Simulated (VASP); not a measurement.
# Te2Mo (P6_3/mmc) in VASP: notebook

Aim: see how the results for Te2Mo move with the level of theory and the settings. Levels: PBE, r2SCAN. Tasks: Born charges and dielectric tensor, band structure, evGW0 quasiparticle levels.

Everything below comes from runs of VASP 6.6.1. Logs are shortened: lines on timing, memory, paths and dates and some standing lists are left out, and cuts for length are marked.

**Experimental background.**

“Broadband infrared study of pressure-tunable Fano resonance and metallization transition in 2H-MoTe2”, 2022, pmc:9569381 quotes, for a bulk crystal of Te2Mo at 300 K: band gap 0.88 ± 0.05 eV (indirect).

The runs below are set against these values where they give the same quantity.

### Step 1. The structure

It takes space group P6_3/mmc (No. 194, hexagonal). The conventional cell has a = 3.518 Å, b = 3.518 Å, c = 13.974 Å, α = 90.00°, β = 90.00°, γ = 120.00°. Around Te (site symmetry 3m) lie 3 Mo at 2.72 Å. Mo (site symmetry -6m2) is surrounded by 6 Te at 2.72 Å.

### Step 2. Born charges and dielectric tensor, PBE

INCAR

```
PREC = Accurate ; ENCUT = 520
EDIFF = 1E-8 ; ISMEAR = 0
SIGMA = 0.02 ; LREAL = F
LASPH = T ; NELM = 80
ALGO = Fast ; ISIF = 2
LWAVE = F ; LCHARG = F
GGA = PE ; LEPSILON = T
KPAR = 4
```

KPOINTS

```
regular mesh
0
Gamma
  10 10 2
```

POSCAR

```
Te2Mo
1.0
    3.5182000000      0.0000000000      0.0000000000
   -1.7591000000      3.0468505756      0.0000000000
    0.0000000000      0.0000000000     13.9736000000
Te Mo
4 2
Direct
    0.6666666667      0.3333333333      0.3790000000
    0.3333333333      0.6666666667      0.8790000000
    0.6666666667      0.3333333333      0.1210000000
    0.3333333333      0.6666666667      0.6210000000
    0.6666666667      0.3333333333      0.7500000000
    0.3333333333      0.6666666667      0.2500000000
```

Potentials or basis: VASP PAW PBE potentials, release 64 (Te, Mo_sv).

The run is started by

```console
$ cat potpaw_PBE.64/Te/POTCAR potpaw_PBE.64/Mo_sv/POTCAR > POTCAR
$ mpirun -np 4 vasp_std > vasp.out
```

OUTCAR:

```text
PREC = Accurate
   ENCUT = 520
   EDIFF = 1E-8
   ISMEAR = 0
   LREAL = F
   LASPH = T
   NELM = 80
   ISIF = 2
   GGA = PE
   LEPSILON = T

 ion  position               nearest neighbor table
   1  0.667  0.333  0.379-   6 2.72   6 2.72   6 2.72   3 3.61
   2  0.333  0.667  0.879-   5 2.72   5 2.72   5 2.72   4 3.61
   3  0.667  0.333  0.121-   6 2.72   6 2.72   6 2.72   1 3.61
   4  0.333  0.667  0.621-   5 2.72   5 2.72   5 2.72   2 3.61
   5  0.667  0.333  0.750-   2 2.72   4 2.72   2 2.72   4 2.72   2 2.72   4 2.72
   6  0.333  0.667  0.250-   1 2.72   3 2.72   1 2.72   3 2.72   1 2.72   3 2.72

  LATTYP: Found a hexagonal cell.
 ALAT       =     3.5182000000
 C/A-ratio  =     3.9718037633

  Lattice vectors:

 A1 = (   3.5182000000,   0.0000000000,   0.0000000000)
 A2 = (  -1.7591000000,   3.0468505756,   0.0000000000)
 A3 = (   0.0000000000,   0.0000000000,  13.9736000000)

Analysis of symmetry for initial positions (statically):
=====================================================================
 Subroutine PRICEL returns:
 Original cell was already a primitive cell.

 Routine SETGRP: Setting up the symmetry group for a
 hexagonal supercell.

 Subroutine GETGRP returns: Found 24 space group operations
 (whereof 12 operations were pure point group operations)
 out of a pool of 24 trial point group operations.

The static configuration has the point symmetry D_3d.
 The point group associated with its full space group is D_6h.

Analysis of symmetry for dynamics (positions and initial velocities):
=====================================================================
 Subroutine PRICEL returns:
 Original cell was already a primitive cell.

 Routine SETGRP: Setting up the symmetry group for a
 hexagonal supercell.

 Subroutine GETGRP returns: Found 24 space group operations
 (whereof 12 operations were pure point group operations)
 out of a pool of 24 trial point group operations.

The dynamic configuration has the point symmetry D_3d.
 The point group associated with its full space group is D_6h.

 Subroutine INISYM returns: Found 24 space group operations
 (whereof 12 operations are pure point group operations),
 and found     1 'primitive' translations

----------------------------------------------------------------------------------------

                                     Primitive cell

  volume of cell :     149.7890

  direct lattice vectors                    reciprocal lattice vectors
     3.518200000  0.000000000  0.000000000     0.284236257  0.164103880  0.000000000
    -1.759100000  3.046850576  0.000000000     0.000000000  0.328207759  0.000000000
     0.000000000  0.000000000 13.973600000     0.000000000  0.000000000  0.071563520

  length of vectors
     3.518200000  3.518200000 13.973600000     0.328207759  0.328207759  0.071563520

  position of ions in fractional coordinates (direct lattice)
     0.666666667  0.333333333  0.379000000
     0.333333333  0.666666667  0.879000000
     0.666666667  0.333333333  0.121000000
     0.333333333  0.666666667  0.621000000
     0.666666667  0.333333333  0.750000000
     0.333333333  0.666666667  0.250000000

  ion indices of the primitive-cell ions
   primitive index   ion index
                 1           1
                 2           2
                 3           3
                 4           4
                 5           5
                 6           6

----------------------------------------------------------------------------------------

 KPOINTS: regular mesh

Automatic generation of k-mesh.
 Grid dimensions read from file:
 generate k-points for:   10   10    2

 Generating k-lattice:

  Cartesian coordinates                     Fractional coordinates (reciprocal lattice)
     0.028423626  0.016410388  0.000000000     0.100000000 -0.000000000  0.000000000
     0.000000000  0.032820776  0.000000000     0.000000000  0.100000000  0.000000000
[... 104 lines left out ...]
 val. band max:        8.1565767955   @ k =   0.0000   0.0000   0.0000
 cond. band min:       8.8606097435   @ k =   0.2000   0.2000   0.0000
 fundamental gap:      0.7040329480
 Fermi energy:         8.3588560304

 k-point     1 :       0.0000    0.0000    0.0000
  band No.  band energies     occupation
      1     -52.6641      2.00000
      2     -52.6641      2.00000
      3     -26.8311      2.00000
      4     -26.8310      2.00000
      5     -26.7078      2.00000
      6     -26.7078      2.00000
[... 805 lines left out ...]
     30       9.7704      0.00000
     31      10.9250      0.00000

 [... further k-points ...]

  FORCE on cell =-STRESS in cart. coord.  units (eV):
  Direction    XX          YY          ZZ          XY          YZ          ZX
  --------------------------------------------------------------------------------------
  -------------------------------------------------------------------------------------
  Total        2.5109837      2.5109837      3.2262907      0.0000000     -0.0000000      0.0000000
  in kB       26.8580505     26.8580505     34.5091367      0.0000000     -0.0000000      0.0000000
  external PRESSURE =      29.4084126 kB  Pullay stress =       0.0000000 kB

 VOLUME and BASIS-vectors are now :
 -----------------------------------------------------------------------------
  energy-cutoff  :      520.00
  volume of cell :      149.79
      direct lattice vectors                 reciprocal lattice vectors
     3.518200000  0.000000000  0.000000000     0.284236257  0.164103880  0.000000000
    -1.759100000  3.046850576  0.000000000     0.000000000  0.328207759  0.000000000
     0.000000000  0.000000000 13.973600000     0.000000000  0.000000000  0.071563520

 POSITION                                       TOTAL-FORCE (eV/Angst)
 -----------------------------------------------------------------------------------
      1.75910      1.01562      5.29599         0.000000     -0.000000      0.188581
     -0.00000      2.03123     12.28279         0.000000     -0.000000      0.188581
      1.75910      1.01562      1.69081         0.000000     -0.000000     -0.188581
     -0.00000      2.03123      8.67761        -0.000000     -0.000000     -0.188581
      1.75910      1.01562     10.48020        -0.000000     -0.000000     -0.000000
     -0.00000      2.03123      3.49340         0.000000      0.000000     -0.000000
 -----------------------------------------------------------------------------------
    total drift:                               -0.000000      0.000000     -0.000000

  FREE ENERGIE OF THE ION-ELECTRON SYSTEM (eV)
  ---------------------------------------------------
  free  energy   TOTEN  =       -35.9870584394 eV

  energy  without entropy=      -35.9870584394  energy(sigma->0) =      -35.98705844

 HEAD OF MICROSCOPIC STATIC DIELECTRIC TENSOR (INDEPENDENT PARTICLE, excluding Hartree and local field effects)
 ------------------------------------------------------
          20.828231     0.000000    -0.000000
           0.000000    20.828231    -0.000000
           0.000000     0.000000    14.319428
 ------------------------------------------------------

 Free energy of the ion-electron system (eV)
  ---------------------------------------------------
  ---------------------------------------------------
  free energy    TOTEN  =        -8.40307315 eV

  energy without entropy =       -8.40307315

------------------------ aborting loop because EDIFF is reached ----------------------------------------

--------------------------------------- Ionic step        2  -------------------------------------------

------------------------ aborting loop because EDIFF is reached ----------------------------------------

--------------------------------------- Ionic step        3  -------------------------------------------

 Free energy of the ion-electron system (eV)
  ---------------------------------------------------
  ---------------------------------------------------
  free energy    TOTEN  =        -4.38152093 eV

  energy without entropy =       -4.38152093

------------------------ aborting loop because EDIFF is reached ----------------------------------------

 PIEZOELECTRIC TENSOR FIELD DIRECTION 3  (e Angst)
 -----------------------------------------------------------------------------
    -0.00002  0.00000  0.00000           ( -0.00000  0.00000  0.00000)
     0.00000 -0.00002 -0.00000           (  0.00000 -0.00000 -0.00000)
     0.00000 -0.00000  0.00001           (  0.00000 -0.00000 -0.00000)

 PIEZOELECTRIC TENSOR FIELD DIRECTION 3  (C/m^2)
 -----------------------------------------------------------------------------
    -0.00000  0.00000  0.00000
     0.00000 -0.00000 -0.00000
     0.00000 -0.00000  0.00000

 MACROSCOPIC STATIC DIELECTRIC TENSOR (including local field effects in DFT)
 ------------------------------------------------------
          19.992638     0.000000     0.000000
           0.000000    19.992638    -0.000000
           0.000000     0.000000    10.999605
 ------------------------------------------------------

 PIEZOELECTRIC TENSOR (including local field effects)  for field in x, y, z        (e  Angst)
          XX          YY          ZZ          XY          YZ          ZX
  --------------------------------------------------------------------------------
  x     0.00000     0.00000     0.00000     0.00000     0.00000     0.00000
  y     0.00000     0.00000     0.00000     0.00000     0.00000     0.00000
  z     0.00000     0.00000     0.00000     0.00000     0.00000     0.00000

 PIEZOELECTRIC TENSOR (including local field effects)  for field in x, y, z        (C/m^2)
          XX          YY          ZZ          XY          YZ          ZX
  --------------------------------------------------------------------------------
  x     0.00000     0.00000     0.00000     0.00000     0.00000     0.00000
  y     0.00000     0.00000     0.00000     0.00000     0.00000     0.00000
  z     0.00000     0.00000     0.00000     0.00000     0.00000     0.00000

 BORN EFFECTIVE CHARGES (including local field effects) (in |e|, cummulative output)
 ---------------------------------------------------------------------------------
 ion    1
    1     1.62111     0.00000     0.00000
    2     0.00000     1.62111     0.00000
    3     0.00000     0.00000     0.85371
 ion    2
    1     1.62111     0.00000     0.00000
    2     0.00000     1.62111     0.00000
    3    -0.00000    -0.00000     0.85371
 ion    3
    1     1.62111     0.00000     0.00000
    2     0.00000     1.62111    -0.00000
    3     0.00000     0.00000     0.85371
 ion    4
    1     1.62111     0.00000     0.00000
    2     0.00000     1.62111     0.00000
    3    -0.00000    -0.00000     0.85371
 ion    5
    1    -3.24221     0.00000     0.00000
    2     0.00000    -3.24221     0.00000
    3    -0.00000    -0.00000    -1.70742
 ion    6
    1    -3.24221     0.00000     0.00000
    2     0.00000    -3.24221     0.00000
    3    -0.00000     0.00000    -1.70742
```

Run time: 11 min. Hardware: 4 MPI ranks of Intel Xeon 6975P-C (Granite Rapids), shared host; peak memory 0.8 GiB.

Results:

```yaml
Band_gap_on_the_k_mesh: 0.70 eV, indirect (least direct gap 1.16 eV)
Electronic_dielectric_tensor_diagonal: 19.99, 19.99, 11.00
Born_charges_mean_of_the_diagonal: Te +1.37; Mo -2.73 e
```

Mean-field levels at points of the mesh, in eV from the valence-band top:
| k point | band 24 | band 25 | band 26 | band 27 | band 28 | band 29 |
| --- | --- | --- | --- | --- | --- | --- |
| (0.00, 0.00, 0.00) | -1.03 | -0.32 | 0.00 | 2.90 | 2.90 | 3.03 |
| (0.50, 0.00, 0.00) | -0.96 | -0.61 | -0.32 | 1.26 | 1.32 | 1.45 |
| (0.00, 0.00, 0.50) | -1.04 | -0.08 | -0.08 | 2.94 | 2.94 | 2.94 |
| (0.50, 0.00, 0.50) | -0.97 | -0.47 | -0.47 | 1.28 | 1.28 | 1.64 |

Electronic dielectric tensor:
```
19.99  0.00  0.00
 0.00 19.99  0.00
 0.00  0.00 11.00
```

Born effective charge tensors (e):
atom 1, Te
```
1.62 0.00 0.00
0.00 1.62 0.00
0.00 0.00 0.85
```
atom 2, Te
```
1.62 0.00 0.00
0.00 1.62 0.00
0.00 0.00 0.85
```
atom 3, Te
```
1.62 0.00 0.00
0.00 1.62 0.00
0.00 0.00 0.85
```
atom 4, Te
```
1.62 0.00 0.00
0.00 1.62 0.00
0.00 0.00 0.85
```
atom 5, Mo
```
-3.24  0.00  0.00
 0.00 -3.24  0.00
 0.00  0.00 -1.71
```
atom 6, Mo
```
-3.24  0.00  0.00
 0.00 -3.24  0.00
 0.00  0.00 -1.71
```

Caveat: spin-orbit coupling is left out, which moves the levels of the heavy elements; this functional lacks dispersion, which binds the layers, so the pressure and a relaxed spacing across them are unreliable.

### Step 3. Band structure, r2SCAN

INCAR

```
PREC     = Accurate       # precision mode
ENCUT    = 520            # plane-wave cutoff, eV
EDIFF    = 1E-6           # SCF threshold, eV
ISMEAR   = -1             # smearing method
SIGMA    = 0.05           # smearing width, eV
LREAL    = False          # projectors in reciprocal space
LASPH    = True           # aspherical terms in the spheres
NELM     = 100            # most SCF steps
ALGO     = Normal         # electronic algorithm
ISIF     = 2              # what is computed and relaxed
LWAVE    = False          # write WAVECAR
LCHARG   = False          # write CHGCAR
LMAXMIX  = 4              # l up to which the mixer works
METAGGA  = R2SCAN         # meta-GGA
LMIXTAU  = True
```

KPOINTS

```
regular mesh
0
Gamma
  9 9 2
```

POSCAR is that of step 2.

KPOINTS_OPT

```
path GMKGALHA,LM,KH
20
line-mode
reciprocal
 0.0000000000  0.0000000000  0.0000000000  G
 0.5000000000  0.0000000000  0.0000000000  M

 0.5000000000  0.0000000000  0.0000000000  M
 0.3333333333  0.3333333333  0.0000000000  K

 0.3333333333  0.3333333333  0.0000000000  K
 0.0000000000  0.0000000000  0.0000000000  G

 0.0000000000  0.0000000000  0.0000000000  G
 0.0000000000  0.0000000000  0.5000000000  A

 0.0000000000  0.0000000000  0.5000000000  A
 0.5000000000  0.0000000000  0.5000000000  L

 0.5000000000  0.0000000000  0.5000000000  L
 0.3333333333  0.3333333333  0.5000000000  H

 0.3333333333  0.3333333333  0.5000000000  H
 0.0000000000  0.0000000000  0.5000000000  A

 0.5000000000  0.0000000000  0.5000000000  L
 0.5000000000  0.0000000000  0.0000000000  M

 0.3333333333  0.3333333333  0.0000000000  K
 0.3333333333  0.3333333333  0.5000000000  H
```

Potentials or basis: VASP PAW PBE potentials, release 64 (Te, Mo_sv).

The run is started by

```console
$ cat potpaw_PBE.64/Te/POTCAR potpaw_PBE.64/Mo_sv/POTCAR > POTCAR
$ mpirun -np 1 vasp_std > vasp.out
```

It took 46 min on 1 thread of Intel Xeon Platinum 8259CL at 2.50GHz (Skylake/Cascade Lake), shared host; peak memory 0.41 GiB.

The run converged. Its results:

| Property | Result |
| --- | --- |
| Free energy | -155.5859 eV |
| Pressure | 2.4 GPa |
| Largest force | 0.052 eV/Å |
| Band gap on the k mesh | 0.89 eV, indirect (least direct gap 1.13 eV) |
| Band gap along the path | 0.82 eV, indirect (least direct gap 1.13 eV) |

Forces in eV/Å, atoms in the order of the input:
```
Te   0.000  0.000 -0.052
Te   0.000  0.000 -0.052
Te   0.000  0.000  0.052
Te   0.000  0.000  0.052
Mo   0.000  0.000  0.000
Mo   0.000  0.000  0.000
```

Stress tensor (GPa, compression positive):
```
2.56 0.00 0.00
0.00 2.56 0.00
0.00 0.00 1.96
```

Levels at the corners of the path, in eV from the valence-band top:
```tsv
point	band 24	band 25	band 26	band 27	band 28	band 29
Γ	-1.08	-0.42	0.00	3.02	3.02	3.15
M	-1.00	-0.72	-0.43	1.35	1.41	1.58
M	-1.00	-0.72	-0.43	1.35	1.41	1.58
K	-1.99	-0.31	-0.08	1.05	1.05	1.28
K	-1.99	-0.31	-0.08	1.05	1.05	1.28
Γ	-1.08	-0.42	0.00	3.02	3.02	3.15
Γ	-1.08	-0.42	0.00	3.02	3.02	3.15
A	-1.14	-0.10	-0.10	3.06	3.06	3.06
A	-1.14	-0.10	-0.10	3.06	3.06	3.06
L	-1.01	-0.57	-0.57	1.37	1.37	1.76
L	-1.01	-0.57	-0.57	1.37	1.37	1.76
H	-2.15	-0.21	-0.21	1.06	1.06	1.74
H	-2.15	-0.21	-0.21	1.06	1.06	1.74
A	-1.14	-0.10	-0.10	3.06	3.06	3.06
L	-1.01	-0.57	-0.57	1.37	1.37	1.76
M	-1.00	-0.72	-0.43	1.35	1.41	1.58
K	-1.99	-0.31	-0.08	1.05	1.05	1.28
H	-2.15	-0.21	-0.21	1.06	1.06	1.74
```

Caveat: the PAW data sets were made with another functional, which shifts forces and pressure a little; spin-orbit coupling is left out, which moves the levels of the heavy elements.

(Continued in part 2 of 2.)
